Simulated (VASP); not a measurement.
# Re (an interface model) in VASP: notebook, part 2 of 2

VASP 6.6.1. Earlier steps stand in the parts before.

**3. Single point, PBE**

INCAR reads:

```
ALGO = Normal
EDIFF = 1E-6
ENCUT = 520
GGA = PE
ISIF = 2
ISMEAR = 1
KPAR = 4
LASPH = T
LCHARG = F
LREAL = F
LWAVE = F
NBANDS = 38
NELM = 80
PREC = Accurate
SIGMA = 0.1
```

KPOINTS reads:

```
k-points
0
Gamma
  19 19 5
```

POSCAR reads:

```
Re                                      
1.0
    2.7757631600      0.0000000000      0.0000000000
   -1.3878815800      2.4038813900      0.0000000000
    0.0000000000      0.0000000000     17.9016609400
  Re            
     8
Direct
     0.0000000000000000    0.0000000000000000    0.0000000000000000
     0.3333330000000032    0.6666669999999968    0.1250000000000000
     0.0000000000000000    0.0000000000000000    0.2500000000000000
     0.3333330000000032    0.6666669999999968    0.3750000000000000
     0.6666669999999968    0.3333330000000032    0.5000000000000000
     0.3333330000000032    0.6666669999999968    0.6250000000000000
     0.6666669999999968    0.3333330000000032    0.7500000000000000
     0.3333330000000032    0.6666669999999968    0.8750000000000000
```

Potentials or basis: VASP PAW PBE potentials, release 64 (Re).

The run is started by

```sh
> cat potpaw_PBE.64/Re/POTCAR > POTCAR
> mpirun -np 4 vasp_std > vasp.out
```

OUTCAR:

```text
EDIFF = 1E-6
   ENCUT = 520
   GGA = PE
   ISIF = 2
   ISMEAR = 1
   LASPH = T
   LREAL = F
   NELM = 80
   PREC = Accurate

 ion  position               nearest neighbor table
   1  0.000  0.000  0.000-   2 2.75   8 2.75   2 2.75   8 2.75   2 2.75   8 2.75
   2  0.333  0.667  0.125-   1 2.75   3 2.75   1 2.75   3 2.75   1 2.75   3 2.75
   3  0.000  0.000  0.250-   2 2.75   4 2.75   2 2.75   4 2.75   2 2.75   4 2.75
   4  0.333  0.667  0.375-   5 2.75   3 2.75   5 2.75   3 2.75   3 2.75   5 2.75
   5  0.667  0.333  0.500-   4 2.75   6 2.75   4 2.75   6 2.75   4 2.75   6 2.75
   6  0.333  0.667  0.625-   5 2.75   7 2.75   5 2.75   7 2.75   5 2.75   7 2.75
   7  0.667  0.333  0.750-   6 2.75   8 2.75   6 2.75   8 2.75   6 2.75   8 2.75
   8  0.333  0.667  0.875-   7 2.75   1 2.75   7 2.75   1 2.75   1 2.75   7 2.75

  LATTYP: Found a hexagonal cell.
 ALAT       =     2.7757631600
 C/A-ratio  =     6.4492753553

  Lattice vectors:

 A1 = (   2.7757631600,   0.0000000000,   0.0000000000)
 A2 = (  -1.3878815800,   2.4038813900,   0.0000000000)
 A3 = (   0.0000000000,   0.0000000000,  17.9016609400)

Analysis of symmetry for initial positions (statically):
=====================================================================
 Subroutine PRICEL returns:
 Original cell was already a primitive cell.

 Routine SETGRP: Setting up the symmetry group for a
 hexagonal supercell.

 Subroutine GETGRP returns: Found 24 space group operations
 (whereof  6 operations were pure point group operations)
 out of a pool of 24 trial point group operations.

The static configuration has the point symmetry C_3v.
 The point group associated with its full space group is D_6h.

Analysis of symmetry for dynamics (positions and initial velocities):
=====================================================================
 Subroutine PRICEL returns:
 Original cell was already a primitive cell.

 Routine SETGRP: Setting up the symmetry group for a
 hexagonal supercell.

 Subroutine GETGRP returns: Found 24 space group operations
 (whereof  6 operations were pure point group operations)
 out of a pool of 24 trial point group operations.

The dynamic configuration has the point symmetry C_3v.
 The point group associated with its full space group is D_6h.

 Subroutine INISYM returns: Found 24 space group operations
 (whereof  6 operations are pure point group operations),
 and found     1 'primitive' translations

----------------------------------------------------------------------------------------

                                     Primitive cell

  volume of cell :     119.4507

  direct lattice vectors                    reciprocal lattice vectors
     2.775763160  0.000000000  0.000000000     0.360261284  0.207996951  0.000000000
    -1.387881580  2.403881390  0.000000000     0.000000000  0.415993902  0.000000000
     0.000000000  0.000000000 17.901660940     0.000000000  0.000000000  0.055860738

  length of vectors
     2.775763160  2.775763141 17.901660940     0.415993899  0.415993902  0.055860738

  position of ions in fractional coordinates (direct lattice)
     0.000000000  0.000000000  0.000000000
     0.333333000  0.666667000  0.125000000
     0.000000000  0.000000000  0.250000000
     0.333333000  0.666667000  0.375000000
     0.666667000  0.333333000  0.500000000
[... 67 lines left out ...]
 [... further k-points ...]
   k-points           NKPTS =    120   k-points in BZ     NKDIM =    120   number of bands    NBANDS=     38
   number of dos      NEDOS =    301   number of ions     NIONS =      8
   total plane-waves  NPLWV =  80640
   dimension x,y,z NGX =    24 NGY =   24 NGZ =  140
   dimension x,y,z NGXF=    48 NGYF=   48 NGZF=  280
   ions per type =               8
   NGX,Y,Z   is equivalent  to a cutoff of  14.37, 14.37, 13.00 a.u.
   NGXF,Y,Z  is equivalent  to a cutoff of  28.75, 28.75, 26.00 a.u.
 SYSTEM =  unknown system
   PREC   = accura    normal or accurate (medium, high low for compatibility)
   ISTART =      0    job   : 0-new  1-cont  2-samecut
   ICHARG =      2    charge: 1-file 2-atom 10-const
   ISPIN  =      1    spin polarized calculation?
   LNONCOLLINEAR =      F non collinear calculations
   LSORBIT =      F    spin-orbit coupling
   LASPH  =      T    aspherical Exc in radial PAW
   ENCUT  =  520.0 eV  38.22 Ry    6.18 a.u.   5.16  5.16 33.29*2*pi/ulx,y,z
   NELM   =     80;   NELMIN=  2; NELMDL= -5     # of ELM steps
   EDIFF  = 0.1E-05   stopping-criterion for ELM
   LREAL  =      F    real-space projection
   EDIFFG = 0.1E-04   stopping-criterion for IOM
   NSW    =      0    number of steps for IOM
   IBRION =     -1    ionic relax: 0-MD 1-quasi-New 2-CG
   NFREE  =      0    steps in history (QN), initial steepest desc. (CG)
   ISIF   =      2    stress and relaxation
   ISYM   =      2    0-nonsym 1-usesym 2-fastsym
   POTIM  = 0.5000    time-step for ionic-motion
   TEBEG  =    0.0;   TEEND  =   0.0 temperature during run
   PSTRESS=    0.0 pullay stress
   NELECT =      56.0000    total number of electrons
   NUPDOWN=      -1.0000    fix difference up-down
   EMIN   =  10.00;   EMAX   =-10.00  energy-range for DOS
   EFERMI =   0.00;   METHOD = LEGACY
   ISMEAR =     1;   SIGMA  =   0.10  broadening in eV -4-tet -1-fermi 0-gaus
   EFERMI_NEDOS =   21; number of points for ismear=-14 and -15
   IALGO  =     38    algorithm
   IMIX   =      4    mixing-type and parameters
     AMIX     =   0.40;   BMIX     =  1.00
     AMIX_MAG =   1.60;   BMIX_MAG =  1.00
  volume/ion in A,a.u.               =      14.93       100.76
  Fermi-wavevector in a.u.,A,eV,Ry     =   1.271768  2.403293 22.005982  1.617394
  Thomas-Fermi vector in A             =   2.404683
   LORBIT       =      0    0 simple, 1 ext, 2 COOP (PROOUT), +10 PAW based schemes
   GGA     = PE    functional components
   LHFCALC =     F    Hartree Fock is set to
   AEXX    =    0.0000 exact exchange contribution
   IVDW    =     0    specifies the selected vdW correction
   LEPSILON=     F    determine dielectric tensor
   LRPA    =     F    only Hartree local field effects (RPA)
 non-spin polarized calculation
 Methfessel and Paxton  Order N= 1 SIGMA  =   0.10
  energy-cutoff  :      520.00
  volume of cell :      119.45
 maximum number of plane-waves:      3240
 NGX is ok and might be reduce to    24
   NGX = 11   NGY = 11   NGZ = 67

 number of electron      55.9999998 magnetization

 Free energy of the ion-electron system (eV)
  ---------------------------------------------------
  ext. energy  EPLUGINS =         0.00000000
  ---------------------------------------------------
  free energy    TOTEN  =       -99.37551165 eV

  energy without entropy =      -99.37690946  energy(sigma->0) =      -99.37597759

 E-fermi :   7.7562     XC(G=0): -13.6495

 val. band max:        7.7538177633   @ k =   0.4737   0.0526   0.2000
 cond. band min:       7.7642985321   @ k =   0.3158   0.2632   0.0000
 fundamental gap:      0.0104807688
 Fermi energy:         7.7561728698

 k-point     1 :       0.0000    0.0000    0.0000
  band No.  band energies     occupation
      1      -2.0607      2.00000
      2      -1.3851      2.00000
      3      -1.3221      2.00000
      4       0.2495      2.00000
      5       0.2900      2.00000
      6       1.1417      2.00000
[... 973 lines left out ...]
     37      11.0123      0.00000
     38      11.4729      0.00000

 [... further k-points ...]

------------------------ aborting loop because EDIFF is reached ----------------------------------------

  FORCE on cell =-STRESS in cart. coord.  units (eV):
  Direction    XX          YY          ZZ          XY          YZ          ZX
  --------------------------------------------------------------------------------------
  -------------------------------------------------------------------------------------
  Total       -0.1485344     -0.1485344      0.0659014      0.0000000      0.0000000      0.0000000
  in kB       -1.9922725     -1.9922725      0.8839268      0.0000000      0.0000000      0.0000000
  external PRESSURE =      -1.0335394 kB  Pullay stress =       0.0000000 kB

 VOLUME and BASIS-vectors are now :
 -----------------------------------------------------------------------------
  energy-cutoff  :      520.00
  volume of cell :      119.45
      direct lattice vectors                 reciprocal lattice vectors
     2.775763160  0.000000000  0.000000000     0.360261284  0.207996951  0.000000000
    -1.387881580  2.403881390  0.000000000     0.000000000  0.415993902  0.000000000
     0.000000000  0.000000000 17.901660940     0.000000000  0.000000000  0.055860738

 POSITION                                       TOTAL-FORCE (eV/Angst)
 -----------------------------------------------------------------------------------
      0.00000      0.00000      0.00000         0.000000     -0.000000      0.005946
     -0.00000      1.60259      2.23771        -0.000000     -0.000000      0.000000
      0.00000      0.00000      4.47542         0.000000     -0.000000     -0.005946
     -0.00000      1.60259      6.71312        -0.000000      0.000000      0.000000
      1.38788      0.80129      8.95083         0.000000      0.000000      0.005946
     -0.00000      1.60259     11.18854        -0.000000     -0.000000      0.000000
      1.38788      0.80129     13.42625         0.000000     -0.000000     -0.005946
     -0.00000      1.60259     15.66395        -0.000000      0.000000      0.000000
 -----------------------------------------------------------------------------------
    total drift:                                0.000086     -0.000050      0.000000

  FREE ENERGIE OF THE ION-ELECTRON SYSTEM (eV)
  ---------------------------------------------------
  free  energy   TOTEN  =       -99.3755116508 eV

  energy  without entropy=      -99.3769094644  energy(sigma->0) =      -99.37597759
```

Run time: 3.5 min. Hardware: 4 MPI ranks of Intel Xeon Platinum 8488C (Sapphire Rapids), shared host; peak memory 0.55 GiB.

Results:

```
Free energy            : -99.3755 eV
Pressure               : -0.1 GPa
Largest force          : 0.006 eV/Å
Band gap on the k mesh : none (metal or under the smearing width)
```

Forces on the atoms (eV/Å):
```
Re   0.000  0.000  0.006
Re   0.000  0.000  0.000
Re   0.000  0.000 -0.006
Re   0.000  0.000  0.000
Re   0.000  0.000  0.006
Re   0.000  0.000  0.000
Re   0.000  0.000 -0.006
Re   0.000  0.000  0.000
```

The run has no spin-orbit coupling, so splittings on Re are missing.

**4. Single point, PBE**

INCAR is that of step 3.

KPOINTS reads:

```
k-points
0
Gamma
  28 28 7
```

POSCAR is that of step 3.

The run is started by

```sh
> cat potpaw_PBE.64/Re/POTCAR > POTCAR
> mpirun -np 4 vasp_std > vasp.out
```

Wall time 7.7 min (4 MPI ranks of Intel Xeon Platinum 8488C (Sapphire Rapids), shared host); peak memory 1 GiB.

The run converged. Its results:

- Free energy: -99.3772 eV
- Pressure: -0.1 GPa
- Band gap on the k mesh: none (metal or under the smearing width)

Forces in eV/Å, atoms in the order of the input:
```
Re   0.000  0.000  0.003
Re   0.000  0.000  0.000
Re   0.000  0.000 -0.003
Re   0.000  0.000  0.000
Re   0.000  0.000  0.003
Re   0.000  0.000  0.000
Re   0.000  0.000 -0.003
Re   0.000  0.000  0.000
```

Stress tensor (GPa, compression positive):
```
-0.27  0.00  0.00
 0.00 -0.27  0.00
 0.00  0.00  0.21
```

Levels at points of the mesh, in eV from the Fermi level:
| k point | band 25 | band 26 | band 27 | band 28 | band 29 | band 30 | band 31 | band 32 |
| --- | --- | --- | --- | --- | --- | --- | --- | --- |
| (0.00, 0.00, 0.00) | -1.45 | -1.07 | -1.03 | -1.01 | -1.01 | -0.94 | -0.94 | 0.45 |
| (0.50, 0.00, 0.00) | 0.18 | 0.34 | 0.34 | 1.28 | 1.94 | 2.65 | 2.73 | 3.83 |

The run has no spin-orbit coupling, so splittings on Re are missing.

**5. Single point, PBE**

INCAR is that of step 4.

KPOINTS reads:

```
k-points
0
Gamma
  6 6 2
```

POSCAR is that of step 4.

The run is started by

```sh
> cat potpaw_PBE.64/Re/POTCAR > POTCAR
> mpirun -np 4 vasp_std > vasp.out
```

Wall time 34 s (4 MPI ranks of Intel Xeon Platinum 8488C (Sapphire Rapids), shared host); peak memory 0.28 GiB.

The run converged. Its results:

```yaml
Free_energy: -99.3991 eV
Pressure: 0.3 GPa
Largest_force: 0.023 eV/Å
Band_gap_on_the_k_mesh: none (metal or under the smearing width)
```

Forces on the atoms (eV/Å):
```
Re   0.000  0.000 -0.023
Re   0.000  0.000  0.000
Re   0.000  0.000  0.023
Re   0.000  0.000  0.000
Re   0.000  0.000 -0.023
Re   0.000  0.000  0.000
Re   0.000  0.000  0.023
Re   0.000  0.000  0.000
```

Stress tensor (GPa, compression positive):
```
 1.53  0.00  0.00
 0.00  1.53  0.00
 0.00  0.00 -2.26
```

Levels at points of the mesh, in eV from the Fermi level:
```csv
k point,band 26,band 27,band 28,band 29,band 30,band 31
"(0.00, 0.00, 0.00)",-1.01,-0.96,-0.94,-0.94,-0.86,-0.86
"(0.50, 0.00, 0.00)",0.40,0.41,1.34,2.02,2.71,2.80
"(0.00, 0.00, 0.50)",-1.32,-0.93,-0.93,-0.93,-0.93,0.11
"(0.50, 0.00, 0.50)",0.78,1.32,1.32,1.55,1.55,3.72
```

Caveat: the k mesh is coarse (spacing up to 0.44 Å⁻¹), so the values aren't converged. The run has no spin-orbit coupling, so splittings on Re are missing.

**6. Single point, PBE+D3(BJ)**

Edit INCAR of step 5 so:

```diff
@@ -6,2 +6,3 @@
 ISMEAR = 1
+IVDW = 12
 KPAR = 4
```

KPOINTS reads:

```
k-points
0
Gamma
  19 19 5
```

POSCAR is that of step 5.

Potentials or basis: VASP PAW PBE potentials, release 64 (Re).

The run is started by

```sh
> cat potpaw_PBE.64/Re/POTCAR > POTCAR
> mpirun -np 4 vasp_std > vasp.out
```

It took 3.1 min on 4 MPI ranks of Intel Xeon Platinum 8488C (Sapphire Rapids), shared host; peak memory 0.54 GiB.

Results (log left out):

| Quantity | Value |
| --- | --- |
| Free energy | -104.5395 eV |
| Pressure | -7.2 GPa |
| Largest force | 0.006 eV/Å |
| Band gap on the k mesh | none (metal or under the smearing width) |
| Dispersion energy per atom | -0.645 eV |

Forces on the atoms (eV/Å):
```
Re   0.000  0.000  0.006
Re   0.000  0.000  0.000
Re   0.000  0.000 -0.006
Re   0.000  0.000  0.000
Re   0.000  0.000  0.006
Re   0.000  0.000  0.000
Re   0.000  0.000 -0.006
Re   0.000  0.000  0.000
```

Stress tensor (GPa, compression positive):
```
-7.33  0.00  0.00
 0.00 -7.33  0.00
 0.00  0.00 -7.05
```

Levels at points of the mesh, in eV from the Fermi level:
```csv
k point,band 25,band 26,band 27,band 28,band 29,band 30,band 31,band 32
"(0.00, 0.00, 0.00)",-1.46,-1.08,-1.03,-1.01,-1.01,-0.95,-0.95,0.45
```

Spin-orbit coupling is left out, which matters for the levels of Re.

**7. The runs side by side**

| task | level | cell | k mesh | mesh quality | gap on the mesh (eV) | pressure (GPa) | largest force (eV/Å) |
| --- | --- | --- | --- | --- | --- | --- | --- |
| relaxation of cell and atoms | PBE | relaxed | 19 × 19 × 5 | not flagged | - | -0.1 | - |
| single point | PBE | as given | 19 × 19 × 5 | not flagged | none | -0.1 | 0.01 |
| single point | PBE | as given | 28 × 28 × 7 | not flagged | none | -0.1 | - |
| single point | PBE | as given | 6 × 6 × 2 | coarse | none | 0.3 | 0.02 |
| single point | PBE+D3(BJ) | as given | 19 × 19 × 5 | not flagged | none | -7.2 | 0.01 |

Alike in all rows: potentials or basis VASP PAW PBE potentials, release 64 (Re); no spin polarisation; cutoff (eV) 520; smearing methfessel-paxton 0.1 eV.

Caveats: some runs use coarse meshes; the relaxation stopped at its first step, so nothing moved (some runs); the bands computed are all filled at some k points, so no gap is given (some runs).

Absolute energies hang on the potentials; compare differences alone.

The «fundamental gap» in VASP's log is the distance between the sampled levels on either side of the Fermi energy, which even a metal has on a finite mesh.

Checking the settings:

The output of one of the VASP runs behind these results (Re, PBE, 19×19×5 mesh; its input isn't in this part, but step 7 uses its results) holds a warning:

```
Your highest band is occupied at some k-points! Unless you are
performing a calculation for an insulator or semiconductor, without
unoccupied bands, you have included TOO FEW BANDS!! Please increase
the parameter NBANDS in file INCAR to ensure that the highest band
is unoccupied at all k-points. It is always recommended to include
a few unoccupied bands to accelerate the convergence of
molecular-dynamics runs (even for insulators or semiconductors),
since the presence of unoccupied bands improves wavefunction
prediction and helps to suppress 'band-crossings'.
```

With 33 bands the highest one wasn't always empty. A run without an empty band can't tell whether further states should be occupied, and if they should, its results are off.

So the calculation was run again with this line in the INCAR, all else as before:

```
NBANDS = 47
```

The warning no longer appears.

|  | first run | second run |
| --- | --- | --- |
| energy per atom, σ → 0 (eV) | -12.4219 | -12.4220 |
| relaxed volume per atom (Å³) | 14.93 | 14.93 |

Here the values hardly move, which could only be known by checking. Both runs hold part of the cell fixed (LATTICE_CONSTRAINTS).

Both runs used VASP 6.6.1, the later one in a build with local bug fixes. The second took 15 min on one core of an Intel Xeon Platinum 8259CL, on a shared host.
